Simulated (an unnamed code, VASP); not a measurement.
# Cross-check of TiPd (Pd-Ti stack, (111) layers) between VASP and the unnamed code, part 2 of 2

One calculation is typed for both programs; each brings its own data sets. How far apart do they land? Of the first pair: The structure shown is the start of the unnamed-code relaxation below; VASP solves that cell, so the two are compared at the walk's first step.

VASP 6.6.1 and the unnamed code.

So far. Step 3 (VASP: single point, LDA, start cell, pair 1): The run ends at a pressure of -3.93 GPa, with forces up to 1.8 eV/Å. Step 6 (VASP: single point, LDA, relaxed cell, pair 2): The run ends at a pressure of -0.07 GPa, with forces up to 0.041 eV/Å.

## 7. Comparison

What differs besides the data sets and the points named for the pairs above, as far as they apply: the data sets hold 30 valence electrons in the unnamed code (on its PAW soft_1 files) and 22 in VASP. Total energies have different zeros and are not compared.

Forces (eV/Å; atoms numbered as in POSCAR):

```
atom       unnamed x, y, z          VASP x, y, z
 Pd1  0.000, 0.000, -0.001  0.000, 0.000, -0.041
 Ti2   0.000, 0.000, 0.001   0.000, 0.000, 0.041
```

The forces differ by 23 meV/Å r.m.s., where the r.m.s. force is 0.000 eV/Å in the unnamed code and 0.024 eV/Å in VASP: the atoms lie near their places of rest in the unnamed code, so a percentage would say little (all taken over all components). Where the cell holds vacuum, a pressure given here is an average over it and none of the material.

## 8. VASP: zone-centre phonons, LDA

Second derivatives magnify differences that forces hide, and they need a tight electronic threshold.

The input, INCAR:

```
SYSTEM = TiPd
PREC = Accurate
ENCUT = 500
EDIFF = 1E-08
NELM = 120
ISMEAR = 1
SIGMA = 0.2
LREAL = .FALSE.
ALGO = Normal
GGA = CA
NBANDS = 17
LASPH = .TRUE.
LORBIT = 11
LWAVE = .FALSE.
LCHARG = .FALSE.
ISIF = 2
LDIPOL = .TRUE.
IDIPOL = 3
DIPOL = 0.5 0.5 0.234
LVHAR = .TRUE.
IBRION = 8
GGA_COMPAT = .FALSE.
NELMDL = -8
KPAR = 2
```

The input, POSCAR:

```
TiPd
1.0
    2.7277421402      0.0000026942      0.0000000000
   -1.3638734034      2.3622926412      0.0000000000
    0.0000000000      0.0000000000     28.5726751719
Pd Ti
1 1
Direct
    0.0000000000      0.0000000000      0.1979891089
    0.3333333333      0.6666666667      0.2705123499
```

The input, KPOINTS:

```
Automatic mesh
0
Gamma
6 6 1
0 0 0
```

The projector-augmented-wave data sets are Pd and Ti_sv (LDA family, release 64).

Command:

```sh
$ mpirun -np 2 vasp_std
```

Numbers of over 12 decimals in the logs are rounded to 6 here.

What it wrote:

```text
[... set-up lines as in an earlier step ...]
 entering main loop
       N       E                     dE             d eps       ncg     rms          rms(c)
DAV:   1     0.145890643777E+03    0.14589E+03   -0.10434E+04   294   0.100E+03
DAV:   2    -0.196107059275E+01   -0.14785E+03   -0.14308E+03   321   0.269E+02
DAV:   3    -0.150565825952E+02   -0.13096E+02   -0.13020E+02   426   0.721E+01
DAV:   4    -0.155674414970E+02   -0.51086E+00   -0.51015E+00   280   0.137E+01
[...]
DAV:  29    -0.141289759120E+02   -0.94971E-07   -0.13441E-09   202   0.135E-04    0.228E-05
DAV:  30    -0.141289759542E+02   -0.42205E-07   -0.72440E-10   174   0.109E-04    0.188E-05
DAV:  31    -0.141289759598E+02   -0.55552E-08   -0.75715E-11   152   0.664E-05
   1 F= -.14128976E+02 E0= -.14115007E+02  d E =-.419075E-01
 Linear response reoptimize wavefunctions to high precision
DAV:   1    -0.141289759621E+02   -0.23247E-08    0.95997E-12   168   0.316E-05
DAV:   2    -0.141289759621E+02   -0.16371E-10    0.45790E-11   130   0.117E-05
 Linear response DOF=           4
 Linear response progress:
[...]
RMM:  16    -0.411204036685E+00   -0.31985E-06   -0.93744E-06  1621   0.519E-04    0.106E-05
RMM:  17    -0.411203536160E+00    0.50053E-06   -0.55465E-06  1576   0.459E-04    0.118E-05
RMM:  18    -0.411203597010E+00   -0.60850E-07   -0.44582E-06  1704   0.392E-04    0.116E-05
 first order change of Fermi-energy   0.22323E-03
 force on displaced ion       2 direction 1 :  -0.930   0.001   0.009
 Linear response progress:
  Degree of freedom:   4/  4
       N       E                     dE             d eps       ncg     rms          rms(c)
RMM:   1    -0.904563294882E+00   -0.90456E+00    0.23399E+01   242   0.131E+02
RMM:   2    -0.961613336040E+00   -0.57050E-01   -0.24831E-01   425   0.390E+00    0.160E+00
RMM:   3    -0.136027259316E+01   -0.39866E+00   -0.56641E-01   459   0.478E+00    0.682E+00
RMM:   4    -0.895341871657E+00    0.46493E+00   -0.25859E-01   433   0.395E+00    0.492E-01
[...]
RMM:  26    -0.898957671698E+00   -0.46415E-07    0.29243E-09   492   0.592E-06    0.701E-07
RMM:  27    -0.898957703297E+00   -0.31599E-07   -0.28671E-10   445   0.425E-06    0.231E-07
RMM:  28    -0.898957698268E+00    0.50293E-08    0.43787E-10   361   0.314E-06    0.155E-07
 first order change of Fermi-energy   0.37440E+01
 force on displaced ion       2 direction 3 :   0.000  -0.000 -41.175
 Linear response finished
```

From OUTCAR (step 8):

```text
  Total        0.0166426      0.0166426     -0.1658286     -0.0000000     -0.0000000     -0.0000000
  in kB        0.1448253      0.1448253     -1.4430514     -0.0000000     -0.0000000     -0.0000000
  external PRESSURE =      -0.3844669 kB  Pullay stress =       0.0000000 kB

 POSITION                                       TOTAL-FORCE (eV/Angst)
 -----------------------------------------------------------------------------------
      0.00000      0.00000      5.65708         0.000000      0.000000      0.072868
     -0.00000      1.57486      7.72926        -0.000000     -0.000000     -0.072868
 -----------------------------------------------------------------------------------
    total drift:                               -0.000000     -0.000000     -0.000176

[... 2 further parts left out ...]
```

Energies printed during the response cycles are not total energies of the cell.

## 9. The unnamed code: zone-centre phonons, LDA

The same cell, functional (in two slightly different forms), mesh and smearing now go to the unnamed code, which takes its cutoff from its data sets.

The cell is taken from a series of runs on this material, whose earlier steps may have relaxed, scaled, displaced or heated it; both programs get it as it stands.

The input, input.yaml:

```yaml
crystal:
  lattice:
    - [2.7277421402, 2.6942e-06, 0.0]
    - [-1.3638734034, 2.3622926412, 0.0]
    - [0.0, 0.0, 28.5726751719]
  atoms:
    - { symbol: Pd, position: [0.0, 0.0, 0.1979891089] }
    - { symbol: Ti, position: [0.3333333333, 0.6666666667, 0.2705123499] }
  periodic: [true, true, false]
kpoints:
  mp_grid: { grid: [6, 6, 1] }
hamiltonian:
  xc: lda
  pseudopotentials: { kind: paw, paw: { folder: soft_1 }, xc_functional: pbe }
scf:
  occupations: { method: methfessel_paxton, width: 0.2 }
output:
  eigenvalues: true
phonons:
  method: dfpt
  qmesh: [2, 2, 1]
  temperatures: { t_max: 1000, t_step: 50 }
  qpath:
    path:
      - [0.0, 0.0, 0.0]
      - [0.5, 0.0, 0.0]
      - [0.33333333, 0.33333333, 0.0]
      - [0.0, 0.0, 0.0]
    npoints: 10
```

Command:

```sh
$ dft run input.yaml --threads 4 --pin off --max-ram 12288MiB --backend cpu --events-out ev --progress --plain --runs-dir out
```

What it wrote:

```text
[...]
Crystal: 2 atoms, lattice volume = 184.115 Å³
Basis set: ecut = 420 eV, 3629 PW (Γ), exchange–correlation on 40×40×384 points (8 copies of the dense FFT grid, shifted against one another)
Bands: 19, of which v1, the nominal top of the filled ones, is band 15 counted from 1 (14 counted from 0)
Symmetry: 6 space group operations
k-points: 7 of 36 (time reversal used)
[...]
largest difference from the sums on the solved wave vectors: F 1.76e-1 eV, S 2.23e-4 and C_V 4.91e-5 eV/K
  zero-point energy: 0.034397 eV/cell   skipped modes (ω ≤ 0): 120, of them read as no rigid motion or as one in doubt: 117 (1.704e0 modes/cell left out, lowest -225.58 cm⁻¹)   left out of the sums: 2.85e-1 of the cell's modes: C_V's classical limit lies that fraction below 3 k_B per atom; for a crystal, a wire or a layer, F and S can be off by more, and a phonons.interpolated_qmesh denser along its periods is the remedy for the sampling
[key lines of the parts left out:]
SCF converged after 20 iterations
Free energy (F): -9294.020074 eV
Fermi energy:    -4.705058 eV
```

Run time: 27 s. Hardware: 4 threads of Arm Neoverse V1, shared host; peak memory 0.66 GiB.

## 10. Side by side

What differs besides the data sets and the points named for the pairs above, as far as they apply: VASP's run holds the zone centre alone; the data sets hold 30 valence electrons in the unnamed code (on its PAW soft_1 files) and 22 in VASP; the cutoff is 420 eV in the unnamed code and 500 eV in VASP. Total energies have different zeros and are not compared.

Both answers:

```
                              quantity  unnamed   VASP  difference
frequency 1 of the sorted lists (cm⁻¹)     0.0  -240.0      +240.0
```

That frequency is where the two lists differ most. Here are all the zone-centre modes by rising frequency (cm⁻¹; imaginary ones negative). Three are rigid translations and should lie at zero:

```
program                                  modes
 unnamed      0.0, 0.0, 0.0, 85.6, 85.6, 249.8
   VASP  -240.0, -0.6, -0.6, 87.1, 87.1, 489.1
```

Not compared: the zone-centre modes one by one (VASP has an acoustic mode far from zero). Where the cell holds vacuum, a pressure given here is an average over it and none of the material.

## 11. Summary of results

```yaml
r_m_s_force_difference_single_point_lda_start_cell_pair_1: 0.65 % of the r.m.s. force
r_m_s_force_difference_single_point_lda_relaxed_cell_pair_2: 23 meV/Å
difference_in_frequency_1_of_the_sorted_lists_zone_centre_phonons_lda: 240 cm⁻¹
```

**Reading.** The r.m.s. force difference is 23 meV/Å (single point, LDA, relaxed cell, pair 2), beyond the 12 meV/Å picked in this series as the mark of a large difference. The data sets hold unlike numbers of valence electrons (30 in the unnamed code and 22 in VASP), so part of the differences may come from the potentials. What causes the difference of the single point, LDA, relaxed cell, pair 2 pair stays open here. What causes the difference of the zone-centre phonons, LDA pair stays open here. 3 further pairs of this series are not shown here. How closely two codes agree says nothing of how well the functional describes the real material.

## A fault in the set-up: the dipole correction in a response run

The input of VASP's phonon run in step 8 combines linear response (IBRION = 8) with the dipole correction (LDIPOL). VASP doesn't warn of that, but in this version the combination can spoil the modes that move atoms along the normal. The modes show it: a free slab can be moved in any direction at no cost, so three of them must be zero, yet only two lie within 10 cm⁻¹ of zero.

The rerun leaves the dipole correction out. Changes to INCAR:

```diff
-LDIPOL = .TRUE.
-IDIPOL = 3
-DIPOL = 0.5 0.5 0.234
-LVHAR = .TRUE.
```

The runs side by side:

| run | LDIPOL |
| --- | --- |
| first run | on |
| rerun | off |
| finite displacements | on |

The modes in cm⁻¹, with imaginary ones negative and each column sorted, so that a row need not be the same vibration throughout:

| no. | first run | rerun | finite displacements | unnamed code, unchanged |
| --- | --- | --- | --- | --- |
| 1 | -240.0 | -0.5 | -0.4 | 0.0 |
| 2 | -0.6 | -0.5 | -0.4 | 0.0 |
| 3 | -0.6 | -0.1 | -0.1 | 0.0 |
| 4 | 87.1 | 87.0 | 86.7 | 85.6 |
| 5 | 87.1 | 87.0 | 86.7 | 85.6 |
| 6 | 489.1 | 249.6 | 250.1 | 249.8 |

Finite displacements (IBRION = 6) are an independent check, and do work with the dipole correction. Row by row, the rerun and that check differ by at most 0.6 cm⁻¹. The first run was on 2 MPI ranks of Intel Xeon Platinum 8259CL at 2.50GHz (Skylake/Cascade Lake), shared host. The new runs used another build of VASP 6.6.1, on 2 MPI ranks of AMD EPYC (Zen 3) in a virtual machine, shared host.

Row by row, the first run and the rerun differ most at no. 1 (-240.0 against -0.5 cm⁻¹) and no. 6 (489.1 against 249.6 cm⁻¹). Row by row, the rerun and the unnamed code differ by at most 1.4 cm⁻¹. The new values replace the first ones. The other numbers above are still those of the first settings.

[Lines on the potential files, build, host, timing and source positions are cut from VASP's logs without a mark.]

[Logs are printed without paths, hosts, clocks, repeated set-up lines and the standing remarks that a program may print on its own settings, such as how far it seeks lower states.]

[Hosts, paths, dates, database ids (printed as entryN), source tags and the programs' standing remarks are cut or masked in the printed files.]

[VASP runs that did not converge can be left out without a line of their own.]
